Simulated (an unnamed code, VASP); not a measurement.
# One calculation of Ce, two programs

The input POSCAR:

```
Ce
1.0
    0.0000000000      2.3390384114      2.3390384114
    2.3390384114      0.0000000000      2.3390384114
    2.3390384114      2.3390384114      0.0000000000
Ce
1
Direct
    0.0000000000      0.0000000000      0.0000000000
```

Contents of INCAR.step1:

```
PREC = Accurate
ENCUT = 520
ISMEAR = -1
SIGMA = 0.6
LREAL = False
LASPH = True
NELM = 80
NBANDS = 12
GGA = PE
ALGO = Normal
EDIFF = 1E-4
LWAVE = True
LCHARG = False
```

Contents of INCAR.step2:

```
PREC = Accurate
ENCUT = 520
EDIFF = 1E-7
ISMEAR = -1
SIGMA = 0.6
LREAL = False
LASPH = True
NELM = 80
ALGO = Normal
ISIF = 2
LWAVE = False
LCHARG = True
METAGGA = R2SCAN
LMIXTAU = True
LELF = True
LVHAR = True
NBANDS = 12
ISTART = 1
```

Contents of KPOINTS:

```
regular mesh
0
Gamma
  12 12 12
```

Input for the unnamed code:

```yaml
crystal:
  lattice:
    - [0.0, 2.3390384114, 2.3390384114]
    - [2.3390384114, 0.0, 2.3390384114]
    - [2.3390384114, 2.3390384114, 0.0]
  atoms:
    - { symbol: Ce, position: [0.0, 0.0, 0.0] }
hamiltonian:
  xc: r2scan
  pseudopotentials:
    kind: paw
    paw:
      Ce: "pseudopotentials/Ce.paw"
basis:
  ecutwfc: 500
  fft_grid_basis: typed
kpoints:
  mp_grid: { grid: [12, 12, 12], shift: [0, 0, 0] }
magnetization:
  spin_polarized: false
scf:
  occupations: { method: fermi_dirac, width: 0.6 }
  lower_state_search: "off"
output:
  stress: true
  write_density: true
  write_potential: true
  elf: true
  volumetric_format: npy
```

Alike in both runs: task single point; functional r2SCAN; k mesh 12 × 12 × 12; occupations fermi-dirac, width 0.6 eV; no spin polarisation.

|  | VASP | unnamed code |
| --- | --- | --- |
| version | VASP 6.6.1 | unnamed code |
| potentials or method | VASP PAW PBE potentials, release 64 (Ce), cutoff 520 eV | plane waves (500 eV) with PAW, scalar-relativistic |
| valence electrons in the cell | 12 | 12 |

```tsv
	VASP	unnamed code	unnamed code less VASP
pressure (GPa)	9.8	10.8	+0.95
```

VASP's potentials were made for PBE, not for r2SCAN.

Spin-orbit coupling is off throughout.

How long it took:

|  | unnamed code | VASP |
| --- | --- | --- |
| wall time | 4.5 s | not given |
| run on | 2 threads | 1 core |
| processor | AMD EPYC 7R43 (Zen 3) | Intel Xeon Platinum 8259CL (Skylake/Cascade Lake) |
| launch command | `dft run input.yaml --threads 2 --pin off --max-ram 5120MiB --backend cpu --events-out ev --progress --plain --runs-dir out` | `mpirun -np 1 vasp_std > vasp.out` |

Each run was timed once on a shared host, so it is rough. A run may also have computed things that aren't shown. The unnamed code was a development build. These times show the scale of the cost.

Refining the calculation:

There is a warning in the output of the VASP run above:

```
Your highest band is occupied at some k-points! Unless you are
performing a calculation for an insulator or semiconductor, without
unoccupied bands, you have included TOO FEW BANDS!! Please increase
the parameter NBANDS in file INCAR to ensure that the highest band
is unoccupied at all k-points. It is always recommended to include
a few unoccupied bands to accelerate the convergence of
molecular-dynamics runs (even for insulators or semiconductors),
since the presence of unoccupied bands improves wavefunction
prediction and helps to suppress 'band-crossings'.
```

With 12 bands the highest one wasn't always empty. A run without an empty band can't tell whether further states should be occupied, and if they should, its results are off.

So the calculation was run again with this line in the INCAR, and nothing else changed:

```
NBANDS = 18
```

The warning no longer appears.

|  | first run | second run |
| --- | --- | --- |
| energy per atom, σ → 0 (eV) | -30.9440 | -30.9186 |
| pressure (GPa) | 9.81 | 10.52 |

With the change the energy per atom rises by 0.0254 eV and the pressure rises by 0.71 GPa. As far as this setting goes, the second run's values are the better ones. The other settings and the input cell are as before, and weren't tested.

Both runs used VASP 6.6.1, the later one in a build with local bug fixes that don't change this comparison.
